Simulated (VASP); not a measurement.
# Dy3C (Im-3m) in VASP: further runs

Dy3C is run at these levels: PBE; tasks: single point, relaxation of cell and atoms.

Everything below comes from runs of VASP 6.6.1. Logs are shortened: lines on timing, memory, paths and dates and some standing lists are left out, and cuts for length are marked.

## Step 1: The cell of the first run

Symmetry: Im-3m, No. 229, cubic system. Conventional cell: a = 5.721 Å, b = 5.721 Å, c = 5.721 Å, α = 90.00°, β = 90.00°, γ = 90.00°. Dy (site symmetry 4/mmm) has 4 Dy at 2.86 Å and 2 C at 2.86 Å within 3.8 Å. Within 3.8 Å of C (site symmetry m-3m) lie 6 Dy at 2.86 Å.

The cell was built from a structure type or drawn by symmetry, and may not be a known phase.

## Step 2: Single point, PBE

The input, INCAR:

```
PREC = Accurate
ENCUT = 600
EDIFF = 1E-6
ISMEAR = 0
SIGMA = 0.2
LREAL = False
LASPH = True
NELM = 200
ALGO = Normal
ISIF = 2
LWAVE = False
LCHARG = True
GGA = PE
LELF = True
LVHAR = True
NBANDS = 24
GGA_COMPAT = False
LMAXMIX = 6
```

The input, KPOINTS:

```
Automatic mesh
0
Gamma
  5 5 5
```

The input, POSCAR:

```
Dy3C
1.0
   -2.8606125665      2.8606125665      2.8606125665
    2.8606125665     -2.8606125665      2.8606125665
    2.8606125665      2.8606125665     -2.8606125665
Dy C
3 1
Direct
    0.0000000000      0.5000000000      0.5000000000
    0.5000000000      0.0000000000      0.5000000000
    0.5000000000      0.5000000000      0.0000000000
    0.0000000000      0.0000000000      0.0000000000
```

Potentials or basis: VASP PAW PBE potentials, release 64 (Dy_3, C), 4f in core.

The run is started by

```
cat potpaw_PBE.64/Dy_3/POTCAR potpaw_PBE.64/C/POTCAR > POTCAR
mpirun -np 1 vasp_std > vasp.out
```

OUTCAR:

```text
PREC = Accurate
   ENCUT = 600
   EDIFF = 1E-6
   ISMEAR = 0
   LREAL = False
   LASPH = True
   NELM = 200
   ISIF = 2
   GGA = PE

 ion  position               nearest neighbor table
   1  0.000  0.500  0.500-   2 2.86   3 2.86   4 2.86   4 2.86   3 2.86   2 2.86
   2  0.500  0.000  0.500-   1 2.86   3 2.86   4 2.86   3 2.86   4 2.86   1 2.86
   3  0.500  0.500  0.000-   1 2.86   2 2.86   4 2.86   2 2.86   1 2.86   4 2.86
   4  0.000  0.000  0.000-   1 2.86   2 2.86   3 2.86   1 2.86   2 2.86   3 2.86

  LATTYP: Found a body centered cubic cell.
 ALAT       =     5.7212251330

  Lattice vectors:

 A1 = (  -2.8606125665,   2.8606125665,   2.8606125665)
 A2 = (   2.8606125665,  -2.8606125665,   2.8606125665)
 A3 = (   2.8606125665,   2.8606125665,  -2.8606125665)

Analysis of symmetry for initial positions (statically):
=====================================================================
 Subroutine PRICEL returns:
 Original cell was already a primitive cell.

 Routine SETGRP: Setting up the symmetry group for a
 body centered cubic supercell.

 Subroutine GETGRP returns: Found 48 space group operations
 (whereof 48 operations were pure point group operations)
 out of a pool of 48 trial point group operations.

The static configuration has the point symmetry O_h .

Analysis of symmetry for dynamics (positions and initial velocities):
=====================================================================
 Subroutine PRICEL returns:
 Original cell was already a primitive cell.

 Routine SETGRP: Setting up the symmetry group for a
 body centered cubic supercell.

 Subroutine GETGRP returns: Found 48 space group operations
 (whereof 48 operations were pure point group operations)
 out of a pool of 48 trial point group operations.

The dynamic configuration has the point symmetry O_h .

 Subroutine INISYM returns: Found 48 space group operations
 (whereof 48 operations are pure point group operations),
 and found     1 'primitive' translations

----------------------------------------------------------------------------------------

                                     Primitive cell

  volume of cell :      93.6348

  direct lattice vectors                    reciprocal lattice vectors
    -2.860612566  2.860612566  2.860612566     0.000000000  0.174787738  0.174787738
     2.860612566 -2.860612566  2.860612566     0.174787738  0.000000000  0.174787738
     2.860612566  2.860612566 -2.860612566     0.174787738  0.174787738  0.000000000

  length of vectors
     4.954726306  4.954726306  4.954726306     0.247187190  0.247187190  0.247187190

  position of ions in fractional coordinates (direct lattice)
     0.000000000  0.500000000  0.500000000
     0.500000000  0.000000000  0.500000000
     0.500000000  0.500000000  0.000000000
     0.000000000  0.000000000  0.000000000

  ion indices of the primitive-cell ions
   primitive index   ion index
                 1           1
                 2           2
                 3           3
                 4           4

----------------------------------------------------------------------------------------

 KPOINTS: Automatic mesh

Automatic generation of k-mesh.
 Grid dimensions read from file:
 generate k-points for:    5    5    5

 Generating k-lattice:

  Cartesian coordinates                     Fractional coordinates (reciprocal lattice)
     0.000000000  0.034957548  0.034957548     0.200000000  0.000000000  0.000000000
     0.034957548  0.000000000  0.034957548     0.000000000  0.200000000  0.000000000
     0.034957548  0.034957548  0.000000000     0.000000000  0.000000000  0.200000000

  Length of vectors
     0.049437438  0.049437438  0.049437438

  Shift w.r.t. Gamma in fractional coordinates (k-lattice)
     0.000000000  0.000000000  0.000000000

 Subroutine IBZKPT returns following result:
 ===========================================

 Found     10 irreducible k-points:

 Following reciprocal coordinates:
            Coordinates               Weight
  0.000000  0.000000  0.000000      1.000000
  0.200000  0.000000  0.000000     12.000000
  0.400000  0.000000  0.000000     12.000000
  0.200000  0.200000  0.000000     24.000000
  0.400000  0.200000  0.000000     24.000000
  0.200000  0.200000  0.200000      8.000000
 -0.200000  0.200000  0.200000      6.000000
 -0.400000  0.400000  0.200000     24.000000
 -0.400000 -0.400000  0.200000      8.000000
 -0.400000  0.400000  0.400000      6.000000
   k-points           NKPTS =     10   k-points in BZ     NKDIM =     10   number of bands    NBANDS=     24
   number of dos      NEDOS =    301   number of ions     NIONS =      4
   total plane-waves  NPLWV =  64000
   dimension x,y,z NGX =    40 NGY =   40 NGZ =   40
   dimension x,y,z NGXF=    80 NGYF=   80 NGZF=   80
   ions per type =               3   1
   NGX,Y,Z   is equivalent  to a cutoff of  13.42, 13.42, 13.42 a.u.
   NGXF,Y,Z  is equivalent  to a cutoff of  26.84, 26.84, 26.84 a.u.
 SYSTEM =  unknown system
   PREC   = accura    normal or accurate (medium, high low for compatibility)
   ISTART =      0    job   : 0-new  1-cont  2-samecut
   ICHARG =      2    charge: 1-file 2-atom 10-const
   ISPIN  =      1    spin polarized calculation?
   LNONCOLLINEAR =      F non collinear calculations
   LSORBIT =      F    spin-orbit coupling
   LASPH  =      T    aspherical Exc in radial PAW
   ENCUT  =  600.0 eV  44.10 Ry    6.64 a.u.   9.90  9.90  9.90*2*pi/ulx,y,z
   NELM   =    200;   NELMIN=  2; NELMDL= -5     # of ELM steps
   EDIFF  = 0.1E-05   stopping-criterion for ELM
   LREAL  =      F    real-space projection
   EDIFFG = 0.1E-04   stopping-criterion for IOM
   NSW    =      0    number of steps for IOM
   IBRION =     -1    ionic relax: 0-MD 1-quasi-New 2-CG
   NFREE  =      0    steps in history (QN), initial steepest desc. (CG)
   ISIF   =      2    stress and relaxation
   ISYM   =      2    0-nonsym 1-usesym 2-fastsym
   POTIM  = 0.5000    time-step for ionic-motion
   TEBEG  =    0.0;   TEEND  =   0.0 temperature during run
   PSTRESS=    0.0 pullay stress
   NELECT =      31.0000    total number of electrons
   NUPDOWN=      -1.0000    fix difference up-down
   EMIN   =  10.00;   EMAX   =-10.00  energy-range for DOS
   EFERMI =   0.00;   METHOD = LEGACY
   ISMEAR =     0;   SIGMA  =   0.20  broadening in eV -4-tet -1-fermi 0-gaus
   EFERMI_NEDOS =   21; number of points for ismear=-14 and -15
   IALGO  =     38    algorithm
   IMIX   =      4    mixing-type and parameters
     AMIX     =   0.40;   BMIX     =  1.00
     AMIX_MAG =   1.60;   BMIX_MAG =  1.00
  volume/ion in A,a.u.               =      23.41       157.97
  Fermi-wavevector in a.u.,A,eV,Ry     =   1.132530  2.140171 17.451160  1.282624
  Thomas-Fermi vector in A             =   2.269231
   LORBIT       =      0    0 simple, 1 ext, 2 COOP (PROOUT), +10 PAW based schemes
   GGA     = PE    functional components
   LHFCALC =     F    Hartree Fock is set to
   AEXX    =    0.0000 exact exchange contribution
   IVDW    =     0    specifies the selected vdW correction
   LEPSILON=     F    determine dielectric tensor
   LRPA    =     F    only Hartree local field effects (RPA)
 non-spin polarized calculation
 Gauss-broadening in eV      SIGMA  =   0.20
  energy-cutoff  :      600.00
  volume of cell :       93.63
 maximum number of plane-waves:      3139
   NGX = 19   NGY = 19   NGZ = 19

 number of electron      31.0000004 magnetization

 Free energy of the ion-electron system (eV)
  ---------------------------------------------------
  ext. energy  EPLUGINS =         0.00000000
  ---------------------------------------------------
  free energy    TOTEN  =       -17.72237096 eV

  energy without entropy =      -17.63841202  energy(sigma->0) =      -17.68039149

 E-fermi :   3.4713     XC(G=0): -10.3284

 val. band max:        3.4626921656   @ k =   0.2000   0.2000   0.2000
 cond. band min:       3.5033566566   @ k =   0.2000   0.0000   0.0000
 fundamental gap:      0.0406644910
 Fermi energy:         3.4712781053

 k-point     1 :       0.0000    0.0000    0.0000
  band No.  band energies     occupation
      1     -20.6734      2.00000
      2     -20.6734      2.00000
      3     -20.6734      2.00000
      4     -19.3183      2.00000
      5     -19.3183      2.00000
      6     -19.3183      2.00000
[... 16 lines left out ...]
     23       8.7802      0.00000
     24       8.7802      0.00000

 k-point     2 :       0.2000    0.0000    0.0000
  band No.  band energies     occupation
      1     -20.6785      2.00000
      2     -20.5046      2.00000
      3     -20.4911      2.00000
      4     -19.3552      2.00000
      5     -19.3121      2.00000
      6     -19.3089      2.00000
[... 16 lines left out ...]
     23       8.1772      0.00000
     24       8.2749      0.00000

 k-point     3 :       0.4000    0.0000    0.0000
  band No.  band energies     occupation
      1     -20.6868      2.00000
      2     -20.0449      2.00000
      3     -20.0031      2.00000
      4     -19.4970      2.00000
      5     -19.4236      2.00000
      6     -19.3018      2.00000
[... 16 lines left out ...]
     23       6.7277      0.00000
     24       7.3594      0.00000
[... 136 lines left out ...]
 k-point     9 :      -0.4000   -0.4000    0.2000
  band No.  band energies     occupation
      1     -20.5576      2.00000
      2     -20.5407      2.00000
      3     -20.5407      2.00000
      4     -19.3129      2.00000
      5     -19.2454      2.00000
      6     -19.2454      2.00000
[... 16 lines left out ...]
     23       7.2456      0.00000
     24       8.5370      0.00000

 k-point    10 :      -0.4000    0.4000    0.4000
  band No.  band energies     occupation
      1     -20.7322      2.00000
      2     -20.7322      2.00000
      3     -20.5652      2.00000
      4     -19.2616      2.00000
      5     -19.2616      2.00000
      6     -19.2512      2.00000
[... 16 lines left out ...]
     23       7.8337      0.00000
     24       7.9163      0.00000

------------------------ aborting loop because EDIFF is reached ----------------------------------------

  FORCE on cell =-STRESS in cart. coord.  units (eV):
  Direction    XX          YY          ZZ          XY          YZ          ZX
  --------------------------------------------------------------------------------------
  -------------------------------------------------------------------------------------
  Total        0.3034404      0.3034404      0.3034404      0.0000000      0.0000000     -0.0000000
  in kB        5.1921456      5.1921456      5.1921456      0.0000000      0.0000000     -0.0000000
  external PRESSURE =       5.1921456 kB  Pullay stress =       0.0000000 kB

 VOLUME and BASIS-vectors are now :
 -----------------------------------------------------------------------------
  energy-cutoff  :      600.00
  volume of cell :       93.63
      direct lattice vectors                 reciprocal lattice vectors
    -2.860612566  2.860612566  2.860612566     0.000000000  0.174787738  0.174787738
     2.860612566 -2.860612566  2.860612566     0.174787738  0.000000000  0.174787738
     2.860612566  2.860612566 -2.860612566     0.174787738  0.174787738  0.000000000

 POSITION                                       TOTAL-FORCE (eV/Angst)
 -----------------------------------------------------------------------------------
      2.86061      0.00000      0.00000         0.000000     -0.000000      0.000000
      0.00000      2.86061      0.00000         0.000000     -0.000000     -0.000000
      0.00000      0.00000      2.86061        -0.000000      0.000000     -0.000000
      0.00000      0.00000      0.00000        -0.000000      0.000000      0.000000
 -----------------------------------------------------------------------------------
    total drift:                               -0.000000     -0.000000      0.000000

  FREE ENERGIE OF THE ION-ELECTRON SYSTEM (eV)
  ---------------------------------------------------
  free  energy   TOTEN  =       -17.7223709611 eV

  energy  without entropy=      -17.6384120154  energy(sigma->0) =      -17.68039149
```

Wall time 20 s (1 thread of AMD EPYC 9R45 (Zen 5), shared host); peak memory 0.21 GiB.

What came out:

| Quantity | Value |
| --- | --- |
| Free energy | -17.7224 eV |
| Pressure | 0.5 GPa |
| Band gap on the k mesh | zero (an odd number of electrons rules out a gap without spin polarisation) |

Levels at points of the mesh, in eV from the Fermi level:
| k point | band 13 | band 14 | band 15 | band 16 | band 17 | band 18 | band 19 | band 20 |
| --- | --- | --- | --- | --- | --- | --- | --- | --- |
| (0.00, 0.00, 0.00) | -2.08 | -2.08 | -0.74 | -0.74 | -0.38 | -0.38 | -0.38 | 4.27 |

Caveat: spin-orbit coupling is left out, which moves the levels of the heavy elements; the 4f electrons are frozen in the core, so they carry no moment and show no levels. Spin polarisation is off, so any magnetic state and its effect on volume and gap are missing.

## Step 3: Relaxation of cell and atoms, PBE

This run uses another cell than the first one, of 21.95 Å³/atom.

The input, INCAR:

```
SYSTEM = Dy3C
PREC = Accurate ; ENCUT = 600
EDIFF = 1E-7 ; ISMEAR = 0
SIGMA = 0.2 ; LREAL = .False.
LASPH = .True. ; NELM = 200
ALGO = Normal ; ISIF = 3
LWAVE = .False. ; LCHARG = .False.
GGA = PE ; IBRION = 2
NSW = 36 ; EDIFFG = -0.08
GGA_COMPAT = .False. ; NELMIN = 4
LMAXMIX = 6
```

The input, KPOINTS:

```
regular mesh
0
Gamma
  5 5 5
  0 0 0
```

The input, POSCAR:

```
Dy3C
1.0
   -2.7999454200      2.7999454200      2.7999454200
    2.7999454200     -2.7999454200      2.7999454200
    2.7999454200      2.7999454200     -2.7999454200
Dy C
3 1
Direct
    0.0000000000      0.5000000000      0.5000000000
    0.5000000000      0.0000000000      0.5000000000
    0.5000000000      0.5000000000      0.0000000000
    0.0000000000      0.0000000000      0.0000000000
```

Potentials or basis: VASP PAW PBE potentials, release 64 (Dy_3, C), 4f in core.

The run is started by

```
cat potpaw_PBE.64/Dy_3/POTCAR potpaw_PBE.64/C/POTCAR > POTCAR
mpirun -np 1 vasp_std > vasp.out
```

It took 29 s on 1 thread of AMD EPYC 9R45 (Zen 5), shared host; peak memory 0.21 GiB.

The run converged. Its results:

```yaml
Free_energy: -17.7216 eV
Relaxed_volume: 23.91 Å³/atom
Relaxed_cell: a = 4.990 Å, b = 4.990 Å, c = 4.990 Å, α = 109.47°, β = 109.47°, γ = 109.47°
Space_group_after_relaxing_to_0.1_Å: Im-3m (No. 229)
Energy_gained_by_relaxing: 21.3 meV/atom
Ionic_steps: 2
Pressure_after_relaxing: -0.5 GPa
```

Step by step:
```csv
step,energy change (eV),largest force (eV/Å),pressure (GPa),volume (Å³)
1,0.0000,0.0000,4.38,87.80
2,-0.0852,0.0000,-0.52,95.65
```

Final structure:
```yaml
crystal:
  lattice:
    - [-2.88094, 2.88094, 2.88094]
    - [2.88094, -2.88094, 2.88094]
    - [2.88094, 2.88094, -2.88094]
  atoms:
    - { symbol: Dy, position: [0.00000, 0.50000, 0.50000] }
    - { symbol: Dy, position: [0.50000, 0.00000, 0.50000] }
    - { symbol: Dy, position: [0.50000, 0.50000, 0.00000] }
    - { symbol: C, position: [0.00000, 0.00000, 0.00000] }
```

Levels at points of the mesh, in eV from the Fermi level:
| k point | band 12 | band 13 | band 14 | band 15 | band 16 | band 17 | band 18 | band 19 |
| --- | --- | --- | --- | --- | --- | --- | --- | --- |
| (0.00, 0.00, 0.00) | -1.99 | -1.99 | -1.99 | -0.72 | -0.72 | -0.37 | -0.37 | -0.37 |

Caveat: the highest band isn't always empty, so the run may have too few bands; spin-orbit coupling is left out, which moves the levels of the heavy elements; the 4f electrons are frozen in the core, so they carry no moment and show no levels. Spin polarisation is off, so any magnetic state and its effect on volume and gap are missing.

The «fundamental gap» in VASP's log is the distance between the sampled levels on either side of the Fermi energy, which even a metal has on a finite mesh.

Refining the calculation:

There is a warning in the output of one of the VASP runs behind these results (Dy3C, PBE, 5×5×5 mesh):

```
Your highest band is occupied at some k-points! Unless you are
performing a calculation for an insulator or semiconductor, without
unoccupied bands, you have included TOO FEW BANDS!! Please increase
the parameter NBANDS in file INCAR to ensure that the highest band
is unoccupied at all k-points. It is always recommended to include
a few unoccupied bands to accelerate the convergence of
molecular-dynamics runs (even for insulators or semiconductors),
since the presence of unoccupied bands improves wavefunction
prediction and helps to suppress 'band-crossings'.
```

With 19 bands the highest one wasn't always empty. A run without an empty band can't tell whether further states should be occupied, and if they should, its results are off.

So the calculation was run again with this line in the INCAR, and nothing else changed:

```
NBANDS = 27
```

The warning no longer appears.

|  | first run | second run |
| --- | --- | --- |
| energy per atom, σ → 0 (eV) | -4.4201 | -4.4201 |
| relaxed volume per atom (Å³) | 23.91 | 23.91 |
| relaxed length of the first cell vector (Å) | 4.990 | 4.990 |

Here the values hardly move, which could only be known by checking.

Both runs used VASP 6.6.1, the later one in a build with local bug fixes. The second took 33 s on one core of an Intel Xeon 6975P-C, on a shared host.
